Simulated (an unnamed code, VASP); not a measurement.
# Cross-check of GaP between VASP and the unnamed code, part 2 of 2

One calculation is typed for both programs; each brings its own data sets. How far apart do they land? The cell is taken from a series of runs on this material, whose earlier steps may have relaxed, scaled, displaced or heated it; both programs get it as it stands.

VASP 6.6.1 and the unnamed code.

So far: The structure; the unnamed code: zone-centre phonons, PBE.

### 3. VASP: zone-centre phonons, PBE

Level of this step: PBE; plane waves and PAW (Ga_d, P) (VASP).

The same cell, functional and mesh now go to VASP, with its own data sets.

Lines of VASP's logs that name or quote its potential files are left out.

INCAR reads:

```
SYSTEM = GaP
PREC = Accurate
ENCUT = 500
EDIFF = 1E-08
NELM = 120
ISMEAR = 0
SIGMA = 0.01
LREAL = .FALSE.
ALGO = Normal
GGA = PE
NBANDS = 15
LORBIT = 11
LWAVE = .FALSE.
LCHARG = .FALSE.
ISIF = 2
IBRION = 8
LEPSILON = .TRUE.
LASPH = .TRUE.
GGA_COMPAT = .FALSE.
EFERMI = MIDGAP
KPAR = 2
```

POSCAR reads:

```
GaP
1.0
    0.0000000000      2.7530369311      2.7530369311
    2.7530369311      0.0000000000      2.7530369311
    2.7530369311      2.7530369311      0.0000000000
Ga P
1 1
Direct
    0.0000000000      0.0000000000      0.0000000000
    0.2500000000      0.2500000000      0.2500000000
```

KPOINTS reads:

```
Automatic mesh
0
Gamma
8 8 8
0 0 0
```

Potentials, in the order of the species: Ga_d and P (PBE family, release 64).

Started as:

```sh
$ mpirun -np 2 vasp_std
```

Numbers of over 12 decimals in the logs are rounded to 6 here.

The program printed:

```text
[banner, memory and clock lines left out]
running    2 mpi-ranks, on    1 nodes
 distrk:  each k-point on    1 cores,    2 groups
 distr:  one band on    1 cores,    1 groups

 POSCAR found type information on POSCAR GaP
 POSCAR found :  2 types and       2 ions
 LDA part: xc-table for (Slater+PW92), standard interpolation
 POSCAR, INCAR and KPOINTS ok, starting setup
 FFT: planning ... GRIDC
 FFT: planning ... GRID_SOFT
 FFT: planning ... GRID
 WAVECAR not read
 entering main loop
       N       E                     dE             d eps       ncg     rms          rms(c)
DAV:   1     0.800052489682E+02    0.80005E+02   -0.91256E+03   910   0.166E+03
DAV:   2    -0.322418328814E+01   -0.83229E+02   -0.79528E+02  1003   0.317E+02
DAV:   3    -0.927954563274E+01   -0.60554E+01   -0.60359E+01  1052   0.677E+01
DAV:   4    -0.938392818549E+01   -0.10438E+00   -0.10436E+00  1110   0.971E+00
DAV:   5    -0.938621504101E+01   -0.22869E-02   -0.22868E-02  1095   0.123E+00    0.411E+00
DAV:   6    -0.914929183649E+01    0.23692E+00   -0.39860E-01  1368   0.108E+01    0.270E+00
DAV:   7    -0.912455328384E+01    0.24739E-01   -0.94268E-02  1161   0.210E+00    0.109E+00
DAV:   8    -0.912491387012E+01   -0.36059E-03   -0.13556E-02  1067   0.149E+00    0.167E-01
DAV:   9    -0.912531379771E+01   -0.39993E-03   -0.14160E-03  1120   0.565E-01    0.868E-02
DAV:  10    -0.912538547253E+01   -0.71675E-04   -0.11636E-04  1348   0.111E-01    0.427E-02
DAV:  11    -0.912545994106E+01   -0.74469E-04   -0.10671E-04   954   0.914E-02    0.553E-03
DAV:  12    -0.912545945480E+01    0.48626E-06   -0.33935E-06  1133   0.255E-02    0.259E-03
DAV:  13    -0.912545979198E+01   -0.33718E-06   -0.10104E-06  1024   0.899E-03    0.183E-03
DAV:  14    -0.912545980367E+01   -0.11690E-07   -0.41673E-08  1130   0.173E-03    0.149E-03
DAV:  15    -0.912545980550E+01   -0.18313E-08   -0.33601E-09   778   0.470E-04
   1 F= -.91254598E+01 E0= -.91254598E+01  d E =0.000000E+00
 Linear response reoptimize wavefunctions to high precision
DAV:   1    -0.912545979995E+01    0.55452E-08   -0.16610E-09   866   0.334E-04
DAV:   2    -0.912545979994E+01    0.10914E-10   -0.26509E-10   603   0.136E-04
 Linear response G [H, r] |phi>, progress :
  Direction:   1
       N       E                     dE             d eps       ncg     rms
RMM:   1    -0.401730659205E+02   -0.40173E+02    0.17413E+02  1010   0.229E+02
RMM:   2    -0.485602811649E+02   -0.83872E+01   -0.80122E+00  1809   0.343E+01
RMM:   3    -0.509333199925E+02   -0.23730E+01   -0.30600E+00  1790   0.840E+00
[... 3 lines left out ...]
RMM:   7    -0.508650327712E+02   -0.18832E-02   -0.33107E-03  1920   0.760E-02
RMM:   8    -0.508647048653E+02    0.32791E-03    0.15273E-04  1950   0.318E-02
RMM:   9    -0.508647379263E+02   -0.33061E-04   -0.14654E-04  1929   0.153E-02
RMM:  10    -0.508647151562E+02    0.22770E-04    0.88789E-05  1902   0.903E-03
RMM:  11    -0.508647294933E+02   -0.14337E-04   -0.52672E-05  1723   0.608E-03
RMM:  12    -0.508647103959E+02    0.19097E-04    0.13843E-04  1513   0.500E-03
RMM:  13    -0.508647350492E+02   -0.24653E-04   -0.10812E-04  1284   0.456E-03
RMM:  14    -0.508647624978E+02   -0.27449E-04   -0.38270E-04  1136   0.426E-03
RMM:  15    -0.508647371317E+02    0.25366E-04   -0.12895E-04  1054   0.417E-03
RMM:  16    -0.508647534252E+02   -0.16294E-04   -0.29204E-04  1033   0.412E-03
RMM:  17    -0.508647197250E+02    0.33700E-04    0.45314E-05  1018   0.406E-03
 Linear response G [H, r] |phi>, progress :
  Direction:   2
       N       E                     dE             d eps       ncg     rms
RMM:   1    -0.396824559577E+02   -0.39682E+02    0.14379E+02  1020   0.229E+02
RMM:   2    -0.495681643341E+02   -0.98857E+01   -0.30420E+00  1803   0.337E+01
RMM:   3    -0.524284569689E+02   -0.28603E+01   -0.28428E+00  1765   0.823E+00
RMM:   4    -0.523279097003E+02    0.10055E+00    0.27402E-01  1853   0.236E+00
RMM:   5    -0.523801046901E+02   -0.52195E-01   -0.98560E-02  1870   0.627E-01
RMM:   6    -0.523699718587E+02    0.10133E-01    0.15077E-02  1888   0.197E-01
RMM:   7    -0.523719597810E+02   -0.19879E-02   -0.37771E-03  1906   0.705E-02
RMM:   8    -0.523715851247E+02    0.37466E-03    0.13611E-04  1932   0.292E-02
RMM:   9    -0.523716366309E+02   -0.51506E-04   -0.34751E-04  1931   0.135E-02
RMM:  10    -0.523716001701E+02    0.36461E-04    0.25206E-05  1899   0.753E-03
RMM:  11    -0.523715960524E+02    0.41177E-05    0.67917E-05  1705   0.502E-03
RMM:  12    -0.523716101715E+02   -0.14119E-04   -0.73016E-05  1488   0.396E-03
RMM:  13    -0.523715915291E+02    0.18642E-04    0.11340E-04  1271   0.353E-03
RMM:  14    -0.523716176819E+02   -0.26153E-04   -0.14801E-04  1124   0.335E-03
[...]
RMM:   3    -0.160326938405E+01   -0.47650E-02   -0.26788E-02  1856   0.589E-01
RMM:   4    -0.160357777170E+01   -0.30839E-03   -0.64038E-04  1838   0.133E-01
RMM:   5    -0.160358279697E+01   -0.50253E-05   -0.41377E-05  1846   0.410E-02
RMM:   6    -0.160358435869E+01   -0.15617E-05   -0.70442E-06  1863   0.133E-02
RMM:   7    -0.160358447855E+01   -0.11987E-06   -0.32354E-07  1855   0.455E-03
[...]
Linear response to external field, progress :
  Direction:   2
       N       E                     dE             d eps       ncg     rms          rms(c)
RMM:   1    -0.184679284170E+00   -0.18468E+00    0.48053E+00  3129   0.801E+00
RMM:   2    -0.127914814967E+01   -0.10945E+01   -0.78036E-02  5664   0.177E+00    0.154E+00
RMM:   3    -0.124986522911E+01    0.29283E-01   -0.29740E-02  5756   0.101E+00    0.915E-01
RMM:   4    -0.129844872878E+01   -0.48583E-01   -0.28831E-02  5806   0.983E-01    0.188E-01
RMM:   5    -0.131472411584E+01   -0.16275E-01   -0.19165E-03  5892   0.292E-01    0.412E-02
RMM:   6    -0.132087067910E+01   -0.61466E-02   -0.19806E-04  5975   0.103E-01    0.330E-02
RMM:   7    -0.132161991940E+01   -0.74924E-03   -0.51253E-05  5643   0.417E-02    0.338E-03
RMM:   8    -0.132198049981E+01   -0.36058E-03   -0.93394E-08  6210   0.144E-02    0.186E-03
RMM:   9    -0.132194715103E+01    0.33349E-04   -0.28138E-06  5875   0.557E-03    0.683E-04
RMM:  10    -0.132195295470E+01   -0.58037E-05    0.30739E-07  6009   0.220E-03    0.288E-04
RMM:  11    -0.132194358241E+01    0.93723E-05   -0.59207E-07  5941   0.982E-04    0.137E-04
RMM:  12    -0.132194081073E+01    0.27717E-05    0.16803E-07  5692   0.395E-04    0.534E-05
RMM:  13    -0.132194039078E+01    0.41995E-06    0.30289E-08  3483   0.172E-04    0.649E-06
 change of polarisation eV/A/(eV/A) component  2 :     0.801     2.447     0.343
 dielectric tensor                  component  2 :     3.473    11.611     1.489
 Linear response to external field, progress :
  Direction:   3
       N       E                     dE             d eps       ncg     rms          rms(c)
RMM:   1    -0.185114984083E+00   -0.18511E+00    0.48010E+00  3130   0.802E+00
RMM:   2    -0.127915943390E+01   -0.10940E+01   -0.78077E-02  5663   0.177E+00    0.154E+00
RMM:   3    -0.124987019924E+01    0.29289E-01   -0.29716E-02  5759   0.101E+00    0.915E-01
RMM:   4    -0.129845577222E+01   -0.48586E-01   -0.28789E-02  5799   0.983E-01    0.188E-01
RMM:   5    -0.131471488288E+01   -0.16259E-01   -0.19013E-03  5886   0.292E-01    0.412E-02
RMM:   6    -0.132086845057E+01   -0.61536E-02   -0.19190E-04  5981   0.103E-01    0.330E-02
RMM:   7    -0.132162041507E+01   -0.75196E-03   -0.53313E-05  5641   0.417E-02    0.339E-03
RMM:   8    -0.132198040412E+01   -0.35999E-03    0.14433E-06  6207   0.144E-02    0.186E-03
RMM:   9    -0.132194735029E+01    0.33054E-04   -0.26808E-06  5870   0.557E-03    0.682E-04
RMM:  10    -0.132195329910E+01   -0.59488E-05    0.59725E-07  6011   0.220E-03    0.289E-04
RMM:  11    -0.132194385295E+01    0.94461E-05   -0.51720E-07  5925   0.980E-04    0.137E-04
RMM:  12    -0.132194113273E+01    0.27202E-05    0.26132E-07  5689   0.395E-04    0.532E-05
RMM:  13    -0.132194074326E+01    0.38947E-06   -0.15093E-08  3465   0.172E-04    0.674E-06
 change of polarisation eV/A/(eV/A) component  3 :     0.642     0.549     2.447
 dielectric tensor                  component  3 :     2.783     2.380    11.611
 Linear response DOF=           2
 Linear response progress:
  Degree of freedom:   1/  2
       N       E                     dE             d eps       ncg     rms          rms(c)
RMM:   1    -0.164102444794E+00   -0.16410E+00    0.78847E-02  3594   0.804E+00
RMM:   2    -0.162997195200E+00    0.11052E-02   -0.27103E-02  5435   0.136E+00    0.515E-02
RMM:   3    -0.163078074794E+00   -0.80880E-04   -0.33232E-03  5703   0.391E-01    0.386E-02
[... 12 lines left out ...]
RMM:  16    -0.162863457509E+00    0.10876E-10    0.16707E-07  4205   0.449E-05    0.249E-07
RMM:  17    -0.162863469054E+00   -0.11545E-07    0.52394E-08  3573   0.420E-05    0.187E-07
RMM:  18    -0.162863468810E+00    0.24381E-09    0.58388E-08  3396   0.408E-05    0.125E-07
 first order change of Fermi-energy  -0.10425E+01
 force on displaced ion       1 direction 1 :  -9.315   0.000   0.000
 Born effective charge ion    1 direction 1 :   2.212   0.000   0.000
 Linear response progress:
  Degree of freedom:   2/  2
       N       E                     dE             d eps       ncg     rms          rms(c)
RMM:   1    -0.506714081403E-01   -0.50671E-01    0.10020E-02  6365   0.173E+00
RMM:   2    -0.473029171233E-01    0.33685E-02   -0.53335E-03  5195   0.491E-01    0.115E-01
RMM:   3    -0.474277365934E-01   -0.12482E-03   -0.34730E-04  5673   0.153E-01    0.581E-02
RMM:   4    -0.477896475348E-01   -0.36191E-03   -0.22173E-05  5663   0.601E-02    0.114E-02
RMM:   5    -0.478287428926E-01   -0.39095E-04    0.53209E-06  5987   0.212E-02    0.697E-03
RMM:   6    -0.478124048154E-01    0.16338E-04   -0.35079E-07  5624   0.773E-03    0.397E-03
RMM:   7    -0.478115248124E-01    0.88000E-06   -0.10363E-06  5855   0.314E-03    0.226E-04
RMM:   8    -0.478094421832E-01    0.20826E-05   -0.50134E-08  5801   0.969E-04    0.180E-04
RMM:   9    -0.478089964820E-01    0.44570E-06    0.23847E-08  5845   0.322E-04    0.351E-05
RMM:  10    -0.478090528952E-01   -0.56413E-07    0.24842E-08  5804   0.119E-04    0.767E-06
RMM:  11    -0.478090797718E-01   -0.26877E-07   -0.43839E-09  5877   0.616E-05    0.631E-06
RMM:  12    -0.478090838310E-01   -0.40592E-08   -0.85479E-10  5855   0.371E-05    0.161E-06
 first order change of Fermi-energy   0.10429E+01
 force on displaced ion       2 direction 1 :  -9.316  -0.000  -0.000
 Born effective charge ion    2 direction 1 :  -2.342   0.000   0.000
 Born effective charges drift removed
 Linear response finished
```

Hardware: 2 MPI ranks of Intel Xeon at 2.80GHz (Skylake/Cascade Lake), shared host.

From OUTCAR (step 3):

```text
ion  position               nearest neighbor table
   1  0.000  0.000  0.000-   2 2.38   2 2.38   2 2.38   2 2.38
   2  0.250  0.250  0.250-   1 2.38   1 2.38   1 2.38   1 2.38

  LATTYP: Found a face centered cubic cell.
 ALAT       =     5.5060738622

 Subroutine GETGRP returns: Found 24 space group operations
 (whereof 24 operations were pure point group operations)

The static configuration has the point symmetry T_d .

 Found     29 irreducible k-points:

   k-points           NKPTS =     29   k-points in BZ     NKDIM =     29   number of bands    NBANDS=     15

   dimension x,y,z NGX =    28 NGY =   28 NGZ =   28
   dimension x,y,z NGXF=    56 NGYF=   56 NGZF=   56

   ENCUT  =  500.0 eV  36.75 Ry    6.06 a.u.   7.10  7.10  7.10*2*pi/ulx,y,z

   NELECT =      18.0000    total number of electrons

 k-points in reciprocal lattice and weights: Automatic mesh
   0.00000000  0.00000000  0.00000000       0.002
   0.12500000  0.00000000  0.00000000       0.016
   0.25000000  0.00000000  0.00000000       0.016
   0.37500000  0.00000000  0.00000000       0.016
   0.50000000  0.00000000  0.00000000       0.008
   0.12500000  0.12500000  0.00000000       0.012
   0.25000000  0.12500000  0.00000000       0.047
   0.37500000  0.12500000  0.00000000       0.047
   0.50000000  0.12500000  0.00000000       0.047
[...]
-0.37500000  0.50000000  0.12500000       0.023
  -0.25000000  0.50000000  0.25000000       0.012

 average (electrostatic) potential at core
       1 -65.6593       2 -83.6902

  Total       -0.0057389     -0.0057389     -0.0057389     -0.0000000      0.0000000      0.0000000
  in kB       -0.2203296     -0.2203296     -0.2203296     -0.0000000      0.0000000      0.0000000
  external PRESSURE =      -0.2203296 kB  Pullay stress =       0.0000000 kB

  energy-cutoff  :      500.00
  volume of cell :       41.73
      direct lattice vectors                 reciprocal lattice vectors
     0.000000000  2.753036931  2.753036931    -0.181617614  0.181617614  0.181617614
     2.753036931  0.000000000  2.753036931     0.181617614 -0.181617614  0.181617614
     2.753036931  2.753036931  0.000000000     0.181617614  0.181617614 -0.181617614

 POSITION                                       TOTAL-FORCE (eV/Angst)
 -----------------------------------------------------------------------------------
      0.00000      0.00000      0.00000        -0.000000     -0.000000     -0.000000
      1.37652      1.37652      1.37652         0.000000      0.000000      0.000000
 -----------------------------------------------------------------------------------
    total drift:                                0.000001      0.000001      0.000001

 MACROSCOPIC STATIC DIELECTRIC TENSOR (including local field effects in DFT)
 ------------------------------------------------------
          11.610513     0.000000     0.000000
          -0.000000    11.610513     0.000000
          -0.000000    -0.000000    11.610513
 ------------------------------------------------------

 PIEZOELECTRIC TENSOR (including local field effects)  for field in x, y, z        (C/m^2)
          XX          YY          ZZ          XY          YZ          ZX
  --------------------------------------------------------------------------------
  x    -0.00000     0.00000     0.00000     0.00000    -0.83123     0.00000
  y     0.00000     0.00000     0.00000     0.00000     0.00000    -0.83123
  z     0.00000     0.00000     0.00000    -0.83123     0.00000     0.00000

 BORN EFFECTIVE CHARGES (including local field effects) (in |e|, cummulative output)
 ---------------------------------------------------------------------------------
 ion    1
    1     2.27402     0.00000     0.00000
    2     0.00000     2.27402     0.00000
    3     0.00000     0.00000     2.27402
 ion    2
    1    -2.27402     0.00000     0.00000
    2     0.00000    -2.27402     0.00000
    3    -0.00000     0.00000    -2.27402

 Eigenvectors and eigenvalues of the dynamical matrix
 ----------------------------------------------------

   1 f  =   10.303535 THz    64.739020 2PiTHz  343.688936 cm-1    42.611978 meV
             X         Y         Z           dx          dy          dz
      0.000000  0.000000  0.000000     0.000000    0.554588    0.000000
      1.376518  1.376518  1.376518     0.000000   -0.832125    0.000000

   2 f  =   10.303535 THz    64.739020 2PiTHz  343.688936 cm-1    42.611978 meV
             X         Y         Z           dx          dy          dz
      0.000000  0.000000  0.000000    -0.554588    0.000000    0.000000
      1.376518  1.376518  1.376518     0.832125    0.000000    0.000000

   3 f  =   10.303535 THz    64.739020 2PiTHz  343.688936 cm-1    42.611978 meV
             X         Y         Z           dx          dy          dz
      0.000000  0.000000  0.000000     0.000000    0.000000   -0.554588
      1.376518  1.376518  1.376518     0.000000    0.000000    0.832125

   4 f/i=    0.000315 THz     0.001978 2PiTHz    0.010499 cm-1     0.001302 meV
             X         Y         Z           dx          dy          dz
      0.000000  0.000000  0.000000     0.832125    0.000000    0.000000
      1.376518  1.376518  1.376518     0.554588    0.000000    0.000000

   5 f/i=    0.000315 THz     0.001978 2PiTHz    0.010499 cm-1     0.001302 meV
             X         Y         Z           dx          dy          dz
      0.000000  0.000000  0.000000     0.000000   -0.832125    0.000000
      1.376518  1.376518  1.376518     0.000000   -0.554588    0.000000

   6 f/i=    0.000315 THz     0.001978 2PiTHz    0.010499 cm-1     0.001302 meV
             X         Y         Z           dx          dy          dz
      0.000000  0.000000  0.000000     0.000000    0.000000    0.832125
      1.376518  1.376518  1.376518     0.000000    0.000000    0.554588

 MACROSCOPIC STATIC DIELECTRIC TENSOR IONIC CONTRIBUTION
 ------------------------------------------------------
           2.406973     0.000000     0.000000
           0.000000     2.406973     0.000000
           0.000000     0.000000     2.406973
 ------------------------------------------------------

 ELASTIC MODULI CONTR FROM IONIC RELAXATION (kBar)
 Direction    XX          YY          ZZ          XY          YZ          ZX
 --------------------------------------------------------------------------------
 XX          -0.0000      0.0000      0.0000     -0.0000      0.0000      0.0000
 YY           0.0000     -0.0000      0.0000     -0.0000     -0.0000     -0.0000
 ZZ           0.0000      0.0000     -0.0000      0.0000     -0.0000      0.0000
 XY          -0.0000     -0.0000      0.0000   -161.5743      0.0000      0.0000
 YZ           0.0000     -0.0000     -0.0000      0.0000   -161.5743      0.0000
 ZX           0.0000     -0.0000      0.0000      0.0000      0.0000   -161.5743
 --------------------------------------------------------------------------------

 PIEZOELECTRIC TENSOR IONIC CONTR  for field in x, y, z        (C/m^2)
          XX          YY          ZZ          XY          YZ          ZX
  --------------------------------------------------------------------------------
  x    -0.00000     0.00000     0.00000     0.00000     0.58681     0.00000
  y    -0.00000     0.00000    -0.00000     0.00000     0.00000     0.58681
  z     0.00000     0.00000    -0.00000     0.58681     0.00000     0.00000
```

The dielectric response converges more slowly with the mesh than energies do, so tensor and charges may still move on a finer one.

### 4. Side by side

Known differences besides the potentials themselves: fixed occupations in the unnamed code, narrow Gaussian smearing in VASP; VASP's run holds the zone centre alone; VASP's response is taken on the typed mesh, the unnamed code refines its own for the field response alone; the cutoff is 420 eV in the unnamed code and 500 eV in VASP. Total energies have different zeros and are not compared.

Compared:

```tsv
quantity	unnamed code	VASP	difference
ε∞ xx	10.63	11.61	-8.46 %
ε∞ yy	10.63	11.61	-8.46 %
ε∞ zz	10.63	11.61	-8.46 %
Born charge of Ga1 (mean of the diagonal) (e)	2.20	2.27	-0.08
Born charge of P2 (mean of the diagonal) (e)	-2.20	-2.27	+0.08
optical mode 1 to 3 (cm⁻¹)	344.7	343.7	+0.28 %
```

Modes are paired by rising frequency, not by their patterns, so a pair may set unlike modes beside each other; they are those without the splitting of longitudinal modes.

### 5. Outcome

```
difference in ε∞ xx (zone-centre phonons, PBE) : -8.5 %
```

The difference in ε∞ xx is -8.5 % (zone-centre phonons, PBE), beyond the 5 % picked in this series as the mark of a large difference. What causes the difference of the zone-centre phonons, PBE pair stays open here. Such differences can come from data sets, numerical settings and the points named under the comparisons, not from the functional's error against experiment.

### A fault in the set-up: too coarse a k mesh for the dielectric tensor

The dielectric tensor of VASP's phonon run in step 3 comes from a 8×8×8 mesh. It converges far more slowly with the k mesh than the energy does, because the transitions with the least energy weigh most and often lie in a small part of the zone. VASP doesn't warn of that, so only denser meshes can show it.

The rerun has a denser mesh (without the modes, to save time). Changes to INCAR:

```diff
-IBRION = 8
```

KPOINTS:

```
Automatic mesh
0
Gamma
24 24 24
0 0 0
```

VASP rounds the bands to 16 for these ranks. Before and after:

| run | k mesh | ε∞ xx | Born charge xx of the first Ga (e) | Born charge xx of the first P (e) |
| --- | --- | --- | --- | --- |
| first run | 8×8×8 | 11.611 | 2.274 | -2.274 |
| the same again | 8×8×8 | 11.611 | 2.274 | -2.274 |
| test | 12×12×12 | 10.754 | 2.222 | -2.222 |
| test | 16×16×16 | 10.640 | 2.217 | -2.217 |
| rerun | 24×24×24 | 10.619 | 2.217 | -2.217 |

The last step of the series changes these results by at most 0.022 in ε∞ and 0.001 e, which is about how well the rerun is converged in this setting. The first run was on 2 MPI ranks of Intel Xeon at 2.80GHz (Skylake/Cascade Lake), shared host. The new runs used another build of VASP 6.6.1, on 16 MPI ranks of AMD EPYC (Zen 4) in a virtual machine, shared host.

ε∞ xx goes from 11.611 to 10.619 (-8.5 %), the Born charge xx of the first Ga goes from 2.274 to 2.217 e (-2.5 %) and the Born charge xx of the first P goes from -2.274 to -2.217 e (-2.5 %). These values supersede the first ones. Other numbers and conclusions above still rest on the first settings, and may be off too.

Beside the unnamed code, whose run is unchanged and keeps its own mesh (differences are the unnamed code less VASP):

| quantity | unnamed code | VASP, first | VASP, rerun | difference, first | difference, rerun |
| --- | --- | --- | --- | --- | --- |
| ε∞ xx | 10.628 | 11.611 | 10.619 | -0.983 | +0.009 |
| mean Born charge of the first Ga (e) | 2.197 | 2.274 | 2.217 | -0.077 | -0.020 |
| mean Born charge of the first P (e) | -2.197 | -2.274 | -2.217 | +0.077 | +0.020 |

The rerun lies closer to the unnamed code in every row, so VASP's set-up was at least part of the first difference there.

[Lines on the potential files, build, host, timing and source positions are cut from VASP's logs without a mark.]

[Logs are printed without paths, hosts, clocks, repeated set-up lines and the standing remarks that a program may print on its own settings, such as how far it seeks lower states.]

[Hosts, paths, dates, database ids (printed as entryN), source tags and the programs' standing remarks are cut or masked in the printed files.]

[VASP runs that did not converge can be left out without a line of their own.]
